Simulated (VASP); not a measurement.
# Mo (Im-3m) in VASP: a series of runs

The runs below take Mo through single point, with PBE.

Everything below comes from runs of VASP 6.6.1. Logs are shortened: lines on timing, memory, paths and dates and some standing lists are left out, and cuts for length are marked.

### 1 The structure

Symmetry: Im-3m, No. 229, cubic system. The conventional cell has a = 3.147 Å, b = 3.147 Å, c = 3.147 Å, α = 90.00°, β = 90.00°, γ = 90.00°. Mo (site symmetry m-3m) is surrounded by 8 Mo at 2.73 Å.

### 2 Single point, PBE

The input, INCAR:

```
SYSTEM = Mo
PREC = Accurate
ENCUT = 520
EDIFF = 1E-7
ISMEAR = 0
SIGMA = 0.1
LREAL = .FALSE.
LASPH = .TRUE.
NELM = 80
ALGO = Normal
ISIF = 2
LWAVE = .FALSE.
LCHARG = .FALSE.
GGA = PE
```

The input, KPOINTS:

```
regular mesh
0
G
  16 16 16
  0 0 0
```

The input, POSCAR:

```
Mo
1.0
   -1.5734150000      1.5734150000      1.5734150000
    1.5734150000     -1.5734150000      1.5734150000
    1.5734150000      1.5734150000     -1.5734150000
Mo
1
Direct
    0.0000000000      0.0000000000      0.0000000000
```

Potentials or basis: VASP PAW PBE potentials, release 64 (Mo_sv).

Run with:

```sh
$ cat potpaw_PBE.64/Mo_sv/POTCAR > POTCAR
$ mpirun -np 1 vasp_std > vasp.out
```

OUTCAR:

```text
SYSTEM = Mo
   PREC = Accurate
   ENCUT = 520
   EDIFF = 1E-7
   ISMEAR = 0
   LREAL = .FALSE.
   LASPH = .TRUE.
   NELM = 80
   ISIF = 2
   GGA = PE

 ion  position               nearest neighbor table
   1  0.000  0.000  0.000-

  LATTYP: Found a body centered cubic cell.
 ALAT       =     3.1468300000

  Lattice vectors:

 A1 = (  -1.5734150000,   1.5734150000,   1.5734150000)
 A2 = (   1.5734150000,  -1.5734150000,   1.5734150000)
 A3 = (   1.5734150000,   1.5734150000,  -1.5734150000)

Analysis of symmetry for initial positions (statically):
=====================================================================
 Subroutine PRICEL returns:
 Original cell was already a primitive cell.

 Routine SETGRP: Setting up the symmetry group for a
 body centered cubic supercell.

 Subroutine GETGRP returns: Found 48 space group operations
 (whereof 48 operations were pure point group operations)
 out of a pool of 48 trial point group operations.

The static configuration has the point symmetry O_h .

Analysis of symmetry for dynamics (positions and initial velocities):
=====================================================================
 Subroutine PRICEL returns:
 Original cell was already a primitive cell.

 Routine SETGRP: Setting up the symmetry group for a
 body centered cubic supercell.

 Subroutine GETGRP returns: Found 48 space group operations
 (whereof 48 operations were pure point group operations)
 out of a pool of 48 trial point group operations.

The dynamic configuration has the point symmetry O_h .

 Subroutine INISYM returns: Found 48 space group operations
 (whereof 48 operations are pure point group operations),
 and found     1 'primitive' translations

----------------------------------------------------------------------------------------

                                     Primitive cell

  volume of cell :      15.5808

  direct lattice vectors                    reciprocal lattice vectors
    -1.573415000  1.573415000  1.573415000     0.000000000  0.317780115  0.317780115
     1.573415000 -1.573415000  1.573415000     0.317780115  0.000000000  0.317780115
     1.573415000  1.573415000 -1.573415000     0.317780115  0.317780115  0.000000000

  length of vectors
     2.725234721  2.725234721  2.725234721     0.449408949  0.449408949  0.449408949

  position of ions in fractional coordinates (direct lattice)
     0.000000000  0.000000000  0.000000000

  ion indices of the primitive-cell ions
   primitive index   ion index
                 1           1

----------------------------------------------------------------------------------------

 KPOINTS: regular mesh

Automatic generation of k-mesh.
 Grid dimensions read from file:
 generate k-points for:   16   16   16

 Generating k-lattice:

  Cartesian coordinates                     Fractional coordinates (reciprocal lattice)
     0.000000000  0.019861257  0.019861257     0.062500000  0.000000000  0.000000000
     0.019861257  0.000000000  0.019861257     0.000000000  0.062500000  0.000000000
     0.019861257  0.019861257  0.000000000     0.000000000  0.000000000  0.062500000

  Length of vectors
     0.028088059  0.028088059  0.028088059

  Shift w.r.t. Gamma in fractional coordinates (k-lattice)
     0.000000000  0.000000000  0.000000000

 Subroutine IBZKPT returns following result:
 ===========================================

 Found    145 irreducible k-points:

 Following reciprocal coordinates:
            Coordinates               Weight
  0.000000  0.000000  0.000000      1.000000
  0.062500  0.000000  0.000000     12.000000
  0.125000  0.000000  0.000000     12.000000
  0.187500  0.000000  0.000000     12.000000
  0.250000  0.000000  0.000000     12.000000
  0.312500  0.000000  0.000000     12.000000
[... 16 lines left out ...]
  0.187500  0.187500  0.000000     24.000000
  0.250000  0.187500  0.000000     48.000000
 [... further k-points ...]
   k-points           NKPTS =    145   k-points in BZ     NKDIM =    145   number of bands    NBANDS=     11
   number of dos      NEDOS =    301   number of ions     NIONS =      1
   total plane-waves  NPLWV =   8000
   dimension x,y,z NGX =    20 NGY =   20 NGZ =   20
   dimension x,y,z NGXF=    40 NGYF=   40 NGZF=   40
   ions per type =               1
   NGX,Y,Z   is equivalent  to a cutoff of  12.20, 12.20, 12.20 a.u.
   NGXF,Y,Z  is equivalent  to a cutoff of  24.40, 24.40, 24.40 a.u.
 SYSTEM =  Mo
   PREC   = accura    normal or accurate (medium, high low for compatibility)
   ISTART =      0    job   : 0-new  1-cont  2-samecut
   ICHARG =      2    charge: 1-file 2-atom 10-const
   ISPIN  =      1    spin polarized calculation?
   LNONCOLLINEAR =      F non collinear calculations
   LSORBIT =      F    spin-orbit coupling
   LASPH  =      T    aspherical Exc in radial PAW
   ENCUT  =  520.0 eV  38.22 Ry    6.18 a.u.   5.07  5.07  5.07*2*pi/ulx,y,z
   NELM   =     80;   NELMIN=  2; NELMDL= -5     # of ELM steps
   EDIFF  = 0.1E-06   stopping-criterion for ELM
   LREAL  =      F    real-space projection
   EDIFFG = 0.1E-05   stopping-criterion for IOM
   NSW    =      0    number of steps for IOM
   IBRION =     -1    ionic relax: 0-MD 1-quasi-New 2-CG
   NFREE  =      0    steps in history (QN), initial steepest desc. (CG)
   ISIF   =      2    stress and relaxation
   ISYM   =      2    0-nonsym 1-usesym 2-fastsym
   POTIM  = 0.5000    time-step for ionic-motion
   TEBEG  =    0.0;   TEEND  =   0.0 temperature during run
   PSTRESS=    0.0 pullay stress
   NELECT =      14.0000    total number of electrons
   NUPDOWN=      -1.0000    fix difference up-down
   EMIN   =  10.00;   EMAX   =-10.00  energy-range for DOS
   EFERMI =   0.00;   METHOD = LEGACY
   ISMEAR =     0;   SIGMA  =   0.10  broadening in eV -4-tet -1-fermi 0-gaus
   EFERMI_NEDOS =   21; number of points for ismear=-14 and -15
   IALGO  =     38    algorithm
   IMIX   =      4    mixing-type and parameters
     AMIX     =   0.40;   BMIX     =  1.00
     AMIX_MAG =   1.60;   BMIX_MAG =  1.00
  volume/ion in A,a.u.               =      15.58       105.14
  Fermi-wavevector in a.u.,A,eV,Ry     =   1.579747  2.985289 33.954710  2.495601
  Thomas-Fermi vector in A             =   2.680079
   LORBIT       =      0    0 simple, 1 ext, 2 COOP (PROOUT), +10 PAW based schemes
   GGA     = PE    functional components
   LHFCALC =     F    Hartree Fock is set to
   AEXX    =    0.0000 exact exchange contribution
   IVDW    =     0    specifies the selected vdW correction
   LEPSILON=     F    determine dielectric tensor
   LRPA    =     F    only Hartree local field effects (RPA)
 non-spin polarized calculation
 Gauss-broadening in eV      SIGMA  =   0.10
  energy-cutoff  :      520.00
  volume of cell :       15.58
 maximum number of plane-waves:       430
   NGX = 11   NGY = 11   NGZ = 11

 number of electron      14.0000001 magnetization

 Free energy of the ion-electron system (eV)
  ---------------------------------------------------
  ext. energy  EPLUGINS =         0.00000000
  ---------------------------------------------------
  free energy    TOTEN  =       -10.93846018 eV

  energy without entropy =      -10.93645373  energy(sigma->0) =      -10.93745696

 E-fermi :  12.6486     XC(G=0): -13.4077

 val. band max:       12.6341709821   @ k =  -0.1875   0.1875   0.0625
 cond. band min:      12.6574516862   @ k =   0.3750   0.0000   0.0000
 fundamental gap:      0.0232807041
 Fermi energy:        12.6486048579

 k-point     1 :       0.0000    0.0000    0.0000
  band No.  band energies     occupation
      1     -48.6276      2.00000
      2     -21.8867      2.00000
      3     -21.8867      2.00000
      4     -21.8867      2.00000
      5       5.3995      2.00000
      6      11.2804      2.00000
      7      11.2804      2.00000
      8      11.2804      2.00000
      9      14.3178      0.00000
     10      14.3178      0.00000
     11      27.4829      0.00000

 k-point     2 :       0.0625    0.0000    0.0000
  band No.  band energies     occupation
      1     -48.6175      2.00000
      2     -21.9444      2.00000
      3     -21.9044      2.00000
      4     -21.8871      2.00000
      5       5.5734      2.00000
      6      11.1821      2.00000
      7      11.2641      2.00000
      8      11.4434      2.00000
      9      14.1727      0.00000
     10      14.3202      0.00000
     11      27.6135      0.00000

 k-point     3 :       0.1250    0.0000    0.0000
  band No.  band energies     occupation
      1     -48.5890      2.00000
      2     -22.1069      2.00000
      3     -21.9548      2.00000
      4     -21.8883      2.00000
      5       6.0619      2.00000
      6      10.9143      2.00000
      7      11.1891      2.00000
      8      11.9238      2.00000
      9      13.8805      0.00000
     10      14.3359      0.00000
     11      27.9017      0.00000

 k-point     4 :       0.1875    0.0000    0.0000
  band No.  band energies     occupation
      1     -48.5460      2.00000
      2     -22.3450      2.00000
      3     -22.0294      2.00000
      4     -21.8902      2.00000
      5       6.7479      2.00000
      6      10.5427      2.00000
      7      11.0530      2.00000
      8      12.6952      0.50953
      9      13.7131      0.00000
     10      14.3834      0.00000
     11      27.9924      0.00000
[... 239 lines left out ...]
 k-point    22 :       0.4375    0.1250   -0.0000
  band No.  band energies     occupation
      1     -48.3495      2.00000
      2     -23.2336      2.00000
      3     -22.4098      2.00000
      4     -21.9732      2.00000
      5       7.7544      2.00000
      6       9.3758      2.00000
      7      12.7151      0.34727
      8      14.2037      0.00000
      9      15.5233      0.00000
     10      18.6574      0.00000
     11      23.9113      0.00000

 k-point    23 :       0.1875    0.1875    0.0000
  band No.  band energies     occupation
      1     -48.4315      2.00000
      2     -22.8549      2.00000
      3     -22.2279      2.00000
      4     -21.9904      2.00000
      5       8.3114      2.00000
      6       9.9546      2.00000
      7      10.4418      2.00000
      8      13.5182      0.00000
      9      14.9480      0.00000
     10      15.8392      0.00000
     11      27.0725      0.00000

 k-point    24 :       0.2500    0.1875    0.0000
  band No.  band energies     occupation
      1     -48.3907      2.00000
      2     -22.9968      2.00000
      3     -22.3462      2.00000
      4     -22.0093      2.00000
      5       8.4584      2.00000
      6       9.7201      2.00000
      7      10.8388      2.00000
      8      13.7449      0.00000
      9      15.0826      0.00000
     10      17.2994      0.00000
     11      25.9100      0.00000

 [... further k-points ...]

------------------------ aborting loop because EDIFF is reached ----------------------------------------

  FORCE on cell =-STRESS in cart. coord.  units (eV):
  Direction    XX          YY          ZZ          XY          YZ          ZX
  --------------------------------------------------------------------------------------
  -------------------------------------------------------------------------------------
  Total        0.3803687      0.3803687      0.3803687      0.0000000      0.0000000     -0.0000000
  in kB       39.1133955     39.1133955     39.1133955      0.0000000      0.0000000     -0.0000000
  external PRESSURE =      39.1133955 kB  Pullay stress =       0.0000000 kB

 VOLUME and BASIS-vectors are now :
 -----------------------------------------------------------------------------
  energy-cutoff  :      520.00
  volume of cell :       15.58
      direct lattice vectors                 reciprocal lattice vectors
    -1.573415000  1.573415000  1.573415000     0.000000000  0.317780115  0.317780115
     1.573415000 -1.573415000  1.573415000     0.317780115  0.000000000  0.317780115
     1.573415000  1.573415000 -1.573415000     0.317780115  0.317780115  0.000000000

 POSITION                                       TOTAL-FORCE (eV/Angst)
 -----------------------------------------------------------------------------------
      0.00000      0.00000      0.00000         0.000000      0.000000     -0.000000
 -----------------------------------------------------------------------------------
    total drift:                                0.000000     -0.000000      0.000000

  FREE ENERGIE OF THE ION-ELECTRON SYSTEM (eV)
  ---------------------------------------------------
  free  energy   TOTEN  =       -10.9384601837 eV

  energy  without entropy=      -10.9364537288  energy(sigma->0) =      -10.93745696
```

Run time: 9.8 s. Hardware: 1 thread of AMD EPYC 9R45 (Zen 5), shared host; peak memory 0.11 GiB.

What came out:

```yaml
Free_energy: -10.9385 eV
Pressure: 3.9 GPa
Band_gap_on_the_k_mesh: none (metal or under the smearing width)
```

Levels at points of the mesh, in eV from the Fermi level:
```tsv
k point	band 4	band 5	band 6	band 7	band 8	band 9	band 10	band 11
(0.00, 0.00, 0.00)	-34.54	-7.25	-1.37	-1.37	-1.37	1.67	1.67	14.83
(0.50, 0.00, 0.00)	-34.55	-5.34	-3.42	1.64	1.70	2.33	4.77	11.70
(0.50, 0.50, 0.50)	-35.51	-5.47	-5.47	4.00	4.00	4.00	9.09	9.09
```

[end of part 1 of 2]

The «fundamental gap» in VASP's log is the distance between the sampled levels on either side of the Fermi energy, which even a metal has on a finite mesh.
